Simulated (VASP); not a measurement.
# TlOsS3 (Pm-3m) in VASP: notebook, part 2 of 2

VASP 6.6.1. The steps go on from the part before.

## 4. Relaxation of cell and atoms, PBEsol

This run uses another cell than the first one, of 24.70 Å³/atom.

Contents of INCAR:

```
PREC = Accurate
ENCUT = 600
EDIFF = 1E-7
ISMEAR = -1
SIGMA = 0.02
LREAL = F
LASPH = T
NELM = 60
ALGO = Normal
ISIF = 3
LWAVE = F
LCHARG = F
GGA = PS
IBRION = 2
NSW = 100
EDIFFG = -0.01
```

Contents of KPOINTS:

```
regular mesh
0
Gamma
  4 4 4
```

Contents of POSCAR:

```
TlOsS3
1.0
    4.9797000000      0.0000000000      0.0000000000
    0.0000000000      4.9797000000      0.0000000000
    0.0000000000      0.0000000000      4.9797000000
Tl Os S
1 1 3
Direct
    0.0000000000      0.0000000000      0.0000000000
    0.5000000000      0.5000000000      0.5000000000
    0.5000000000      0.5000000000      0.0000000000
    0.5000000000      0.0000000000      0.5000000000
    0.0000000000      0.5000000000      0.5000000000
```

Potentials or basis: VASP PAW PBE potentials, release 64 (Tl_d, Os, S).

Run with:

```sh
cat potpaw_PBE.64/Tl_d/POTCAR potpaw_PBE.64/Os/POTCAR potpaw_PBE.64/S/POTCAR > POTCAR
mpirun -np 1 vasp_std > vasp.out
```

OUTCAR:

```text
PREC = Accurate
   ENCUT = 600
   EDIFF = 1E-7
   ISMEAR = -1
   LREAL = F
   LASPH = T
   NELM = 60
   ISIF = 3
   GGA = PS
   IBRION = 2
   NSW = 100
   EDIFFG = -0.01

 ion  position               nearest neighbor table
   1  0.000  0.000  0.000-
   2  0.500  0.500  0.500-   3 2.49   4 2.49   5 2.49   3 2.49   4 2.49   5 2.49
   3  0.500  0.500  0.000-   2 2.49   2 2.49
   4  0.500  0.000  0.500-   2 2.49   2 2.49
   5  0.000  0.500  0.500-   2 2.49   2 2.49

  LATTYP: Found a simple cubic cell.
 ALAT       =     4.9797000000

  Lattice vectors:

 A1 = (   4.9797000000,   0.0000000000,   0.0000000000)
 A2 = (   0.0000000000,   4.9797000000,   0.0000000000)
 A3 = (   0.0000000000,   0.0000000000,   4.9797000000)

Analysis of symmetry for initial positions (statically):
=====================================================================
 Subroutine PRICEL returns:
 Original cell was already a primitive cell.

 Routine SETGRP: Setting up the symmetry group for a
 simple cubic supercell.

 Subroutine GETGRP returns: Found 48 space group operations
 (whereof 48 operations were pure point group operations)
 out of a pool of 48 trial point group operations.

The static configuration has the point symmetry O_h .

Analysis of symmetry for dynamics (positions and initial velocities):
=====================================================================
 Subroutine PRICEL returns:
 Original cell was already a primitive cell.

 Routine SETGRP: Setting up the symmetry group for a
 simple cubic supercell.

 Subroutine GETGRP returns: Found 48 space group operations
 (whereof 48 operations were pure point group operations)
 out of a pool of 48 trial point group operations.

The dynamic configuration has the point symmetry O_h .

 Subroutine INISYM returns: Found 48 space group operations
 (whereof 48 operations are pure point group operations),
 and found     1 'primitive' translations

----------------------------------------------------------------------------------------

                                     Primitive cell

  volume of cell :     123.4837

  direct lattice vectors                    reciprocal lattice vectors
     4.979700000  0.000000000  0.000000000     0.200815310  0.000000000  0.000000000
     0.000000000  4.979700000  0.000000000     0.000000000  0.200815310  0.000000000
     0.000000000  0.000000000  4.979700000     0.000000000  0.000000000  0.200815310

  length of vectors
     4.979700000  4.979700000  4.979700000     0.200815310  0.200815310  0.200815310

  position of ions in fractional coordinates (direct lattice)
     0.000000000  0.000000000  0.000000000
     0.500000000  0.500000000  0.500000000
     0.500000000  0.500000000  0.000000000
     0.500000000  0.000000000  0.500000000
     0.000000000  0.500000000  0.500000000

  ion indices of the primitive-cell ions
   primitive index   ion index
                 1           1
                 2           2
                 3           3
                 4           4
                 5           5

----------------------------------------------------------------------------------------

 KPOINTS: regular mesh

Automatic generation of k-mesh.
 Grid dimensions read from file:
 generate k-points for:    4    4    4

 Generating k-lattice:

  Cartesian coordinates                     Fractional coordinates (reciprocal lattice)
     0.050203828  0.000000000  0.000000000     0.250000000  0.000000000  0.000000000
     0.000000000  0.050203828  0.000000000     0.000000000  0.250000000  0.000000000
     0.000000000  0.000000000  0.050203828     0.000000000  0.000000000  0.250000000

  Length of vectors
     0.050203828  0.050203828  0.050203828

  Shift w.r.t. Gamma in fractional coordinates (k-lattice)
     0.000000000  0.000000000  0.000000000

 Subroutine IBZKPT returns following result:
 ===========================================

 Found     10 irreducible k-points:

 Following reciprocal coordinates:
            Coordinates               Weight
  0.000000  0.000000  0.000000      1.000000
  0.250000  0.000000  0.000000      6.000000
  0.500000  0.000000  0.000000      3.000000
  0.250000  0.250000  0.000000     12.000000
  0.500000  0.250000  0.000000     12.000000
  0.500000  0.500000  0.000000      3.000000
  0.250000  0.250000  0.250000      8.000000
  0.500000  0.250000  0.250000     12.000000
  0.500000  0.500000  0.250000      6.000000
  0.500000  0.500000  0.500000      1.000000
   k-points           NKPTS =     10   k-points in BZ     NKDIM =     10   number of bands    NBANDS=     23
   number of dos      NEDOS =    301   number of ions     NIONS =      5
   total plane-waves  NPLWV =  64000
   dimension x,y,z NGX =    40 NGY =   40 NGZ =   40
   dimension x,y,z NGXF=    80 NGYF=   80 NGZF=   80
   ions per type =               1   1   3
   NGX,Y,Z   is equivalent  to a cutoff of  13.35, 13.35, 13.35 a.u.
   NGXF,Y,Z  is equivalent  to a cutoff of  26.71, 26.71, 26.71 a.u.
 SYSTEM =  unknown system
   PREC   = accura    normal or accurate (medium, high low for compatibility)
   ISTART =      0    job   : 0-new  1-cont  2-samecut
   ICHARG =      2    charge: 1-file 2-atom 10-const
   ISPIN  =      1    spin polarized calculation?
   LNONCOLLINEAR =      F non collinear calculations
   LSORBIT =      F    spin-orbit coupling
   LASPH  =      T    aspherical Exc in radial PAW
   ENCUT  =  600.0 eV  44.10 Ry    6.64 a.u.   9.95  9.95  9.95*2*pi/ulx,y,z
   NELM   =     60;   NELMIN=  2; NELMDL= -5     # of ELM steps
   EDIFF  = 0.1E-06   stopping-criterion for ELM
   LREAL  =      F    real-space projection
   EDIFFG = -.1E-01   stopping-criterion for IOM
   NSW    =    100    number of steps for IOM
   IBRION =      2    ionic relax: 0-MD 1-quasi-New 2-CG
   NFREE  =      1    steps in history (QN), initial steepest desc. (CG)
   ISIF   =      3    stress and relaxation
   ISYM   =      2    0-nonsym 1-usesym 2-fastsym
   POTIM  = 0.5000    time-step for ionic-motion
   TEBEG  =    0.0;   TEEND  =   0.0 temperature during run
   PSTRESS=    0.0 pullay stress
   NELECT =      39.0000    total number of electrons
   NUPDOWN=      -1.0000    fix difference up-down
   EMIN   =  10.00;   EMAX   =-10.00  energy-range for DOS
   EFERMI =   0.00;   METHOD = LEGACY
   ISMEAR =    -1;   SIGMA  =   0.02  broadening in eV -4-tet -1-fermi 0-gaus
   EFERMI_NEDOS =   21; number of points for ismear=-14 and -15
   IALGO  =     38    algorithm
   IMIX   =      4    mixing-type and parameters
     AMIX     =   0.40;   BMIX     =  1.00
     AMIX_MAG =   1.60;   BMIX_MAG =  1.00
  volume/ion in A,a.u.               =      24.70       166.66
  Fermi-wavevector in a.u.,A,eV,Ry     =   1.114876  2.106810 16.911337  1.242948
  Thomas-Fermi vector in A             =   2.251475
   LORBIT       =      0    0 simple, 1 ext, 2 COOP (PROOUT), +10 PAW based schemes
   GGA     = PS    functional components
   LHFCALC =     F    Hartree Fock is set to
   AEXX    =    0.0000 exact exchange contribution
   IVDW    =     0    specifies the selected vdW correction
   LEPSILON=     F    determine dielectric tensor
   LRPA    =     F    only Hartree local field effects (RPA)
 conjugate gradient relaxation of ions
 non-spin polarized calculation
  energy-cutoff  :      600.00
  volume of cell :      123.48
 maximum number of plane-waves:      4224
 NGX is ok and might be reduce to    40
   NGX = 19   NGY = 19   NGZ = 19

--------------------------------------- Ionic step        1  -------------------------------------------

 number of electron      39.0000008 magnetization

 Free energy of the ion-electron system (eV)
  ---------------------------------------------------
  ext. energy  EPLUGINS =         0.00000000
  ---------------------------------------------------
  free energy    TOTEN  =       -25.83072494 eV

  energy without entropy =      -25.81422442  energy(sigma->0) =      -25.82247468

 E-fermi :   3.3837     XC(G=0):  -9.7329

 val. band max:        3.3717402458   @ k =   0.5000   0.2500   0.0000
 cond. band min:       3.4050771620   @ k =   0.5000   0.2500   0.0000
 fundamental gap:      0.0333369162
 Fermi energy:         3.3837345777

 k-point     1 :       0.0000    0.0000    0.0000
  band No.  band energies     occupation
      1      -9.7305      2.00000
      2      -8.3921      2.00000
      3      -8.3921      2.00000
      4      -6.9453      2.00000
      5      -6.9453      2.00000
      6      -6.9453      2.00000
[... 324 lines left out ...]
  energy  without entropy=      -26.6279852365  energy(sigma->0) =      -26.63208720

--------------------------------------- Ionic step        3  -------------------------------------------

 number of electron      39.0000000 magnetization

 Free energy of the ion-electron system (eV)
  ---------------------------------------------------
  ext. energy  EPLUGINS =         0.00000000
  ---------------------------------------------------
  free energy    TOTEN  =       -26.86585285 eV

  energy without entropy =      -26.85791449  energy(sigma->0) =      -26.86188367

 E-fermi :   5.6203     XC(G=0): -10.6896

 val. band max:        5.6094712251   @ k =   0.2500   0.2500   0.0000
 cond. band min:       5.6387957598   @ k =   0.5000   0.5000   0.5000
 fundamental gap:      0.0293245347
 Fermi energy:         5.6203479144

 k-point     1 :       0.0000    0.0000    0.0000
  band No.  band energies     occupation
      1      -8.8796      2.00000
      2      -7.0229      2.00000
      3      -7.0229      2.00000
      4      -4.8736      2.00000
      5      -4.8736      2.00000
      6      -4.8736      2.00000
[... 281 lines left out ...]
  FREE ENERGIE OF THE ION-ELECTRON SYSTEM (eV)
  ---------------------------------------------------
  free  energy   TOTEN  =       -26.8658528473 eV

  energy  without entropy=      -26.8579144943  energy(sigma->0) =      -26.86188367

 reached required accuracy - stopping structural energy minimisation
```

OSZICAR:

```text
N       E                     dE             d eps       ncg     rms          rms(c)
DAV:   1     0.248649124540E+03    0.24865E+03   -0.19393E+04   460   0.165E+03
DAV:   2    -0.608036431802E+01   -0.25473E+03   -0.25024E+03   545   0.361E+02
DAV:   3    -0.284767313463E+02   -0.22396E+02   -0.21851E+02   579   0.836E+01
[... 36 lines left out ...]
DAV:   7    -0.268658664475E+02    0.22688E-03   -0.15449E-03   606   0.280E-01    0.125E-01
DAV:   8    -0.268658552054E+02    0.11242E-04   -0.11933E-04   586   0.802E-02    0.461E-02
DAV:   9    -0.268658552071E+02   -0.16817E-08   -0.31684E-05   643   0.412E-02    0.159E-02
DAV:  10    -0.268658528822E+02    0.23249E-05   -0.54563E-06   624   0.155E-02    0.668E-03
DAV:  11    -0.268658528473E+02    0.34931E-07   -0.30731E-07   448   0.325E-03
   3 F= -.26865853E+02 E0= -.26861884E+02  d E =-.103513E+01
```

It took 53 s on 1 thread of Intel Xeon 6975P-C (Granite Rapids), shared host; peak memory 0.27 GiB.

What came out:

```yaml
Free_energy: -26.8659 eV
Relaxed_volume: 20.24 Å³/atom
Relaxed_cell: a = 4.660 Å, b = 4.660 Å, c = 4.660 Å, α = 90.00°, β = 90.00°, γ = 90.00°
Space_group_after_relaxing_to_0.1_Å: Pm-3m (No. 221)
Energy_gained_by_relaxing: 207.0 meV/atom
Ionic_steps: 3
Pressure_after_relaxing: -0.1 GPa
```

Step by step:
| step | energy change (eV) | largest force (eV/Å) | pressure (GPa) | volume (Å³) |
| --- | --- | --- | --- | --- |
| 1 | 0.0000 | 0.0000 | -12.04 | 123.48 |
| 2 | -0.8055 | 0.0000 | 10.10 | 93.20 |
| 3 | -1.0351 | 0.0000 | -0.07 | 101.21 |

Final structure:
```cif
data_structure
_symmetry_space_group_name_H-M 'P 1'
_symmetry_Int_Tables_number 1
_cell_length_a 4.6602
_cell_length_b 4.6602
_cell_length_c 4.6602
_cell_angle_alpha 90.000
_cell_angle_beta 90.000
_cell_angle_gamma 90.000
_cell_volume 101.21
loop_
_atom_site_label
_atom_site_type_symbol
_atom_site_fract_x
_atom_site_fract_y
_atom_site_fract_z
_atom_site_occupancy
Tl1 Tl 0.00000 0.00000 0.00000 1
Os1 Os 0.50000 0.50000 0.50000 1
S1 S 0.50000 0.50000 0.00000 1
S2 S 0.50000 0.00000 0.50000 1
S3 S 0.00000 0.50000 0.50000 1
```

Caveat: the volume moved by over 15 % at a fixed basis, so the end points are rough; the highest band isn't always empty, so the run may have too few bands; the PAW data sets were made with another functional, which shifts forces and pressure a little; spin-orbit coupling is left out, which moves the levels of the heavy elements.

## 5. The runs side by side

```tsv
task	cell	k mesh	cutoff (eV)	smearing	gap on the mesh (eV)	pressure (GPa)
single point	a = 4.651 Å, 5 atoms	4 × 4 × 4	520	fermi-dirac 0.02 eV	none	0.5
single point	a = 4.651 Å, 5 atoms	6 × 6 × 6	520	gaussian 0.08 eV	none	0.8
relaxation of cell and atoms	relaxed from a = 4.980 Å, 5 atoms	4 × 4 × 4	600	fermi-dirac 0.02 eV	-	-0.1
```

Alike in all rows: level PBEsol; potentials or basis VASP PAW PBE potentials, release 64 (Tl_d, Os, S); no spin polarisation.

Caveats: the PAW data sets were made with another functional, which shifts forces and pressure a little; spin-orbit coupling is left out, which moves the levels of the heavy elements; the volume moved by over 15 % at a fixed basis, so the end points are rough (at least some runs); the highest band isn't always empty, so the run may have too few bands (at least some runs).

Total energies depend on the potentials used, so only differences within one code and one set of settings carry meaning.

Follow-up:

The output of one of the VASP runs behind these results (TlOsS3, PBEsol, 4×4×4 mesh) holds a warning:

```
Your highest band is occupied at some k-points! Unless you are
performing a calculation for an insulator or semiconductor, without
unoccupied bands, you have included TOO FEW BANDS!! Please increase
the parameter NBANDS in file INCAR to ensure that the highest band
is unoccupied at all k-points. It is always recommended to include
a few unoccupied bands to accelerate the convergence of
molecular-dynamics runs (even for insulators or semiconductors),
since the presence of unoccupied bands improves wavefunction
prediction and helps to suppress 'band-crossings'.
```

With 23 bands the highest one wasn't always empty. A run without an empty band can't tell whether further states should be occupied, and if they should, its results are off.

So the calculation was run again with this line in the INCAR, all else as before:

```
NBANDS = 33
```

The warning no longer appears.

|  | first run | second run |
| --- | --- | --- |
| energy per atom, σ → 0 (eV) | -5.3724 | -5.3724 |
| relaxed volume per atom (Å³) | 20.24 | 20.24 |
| relaxed length of the first cell vector (Å) | 4.660 | 4.660 |

Here the values hardly move, which could only be known by checking.

Both runs used VASP 6.6.1, the later one in a build with local bug fixes. The second took 70 s on one core of an Intel Xeon 6975P-C, on a shared host.
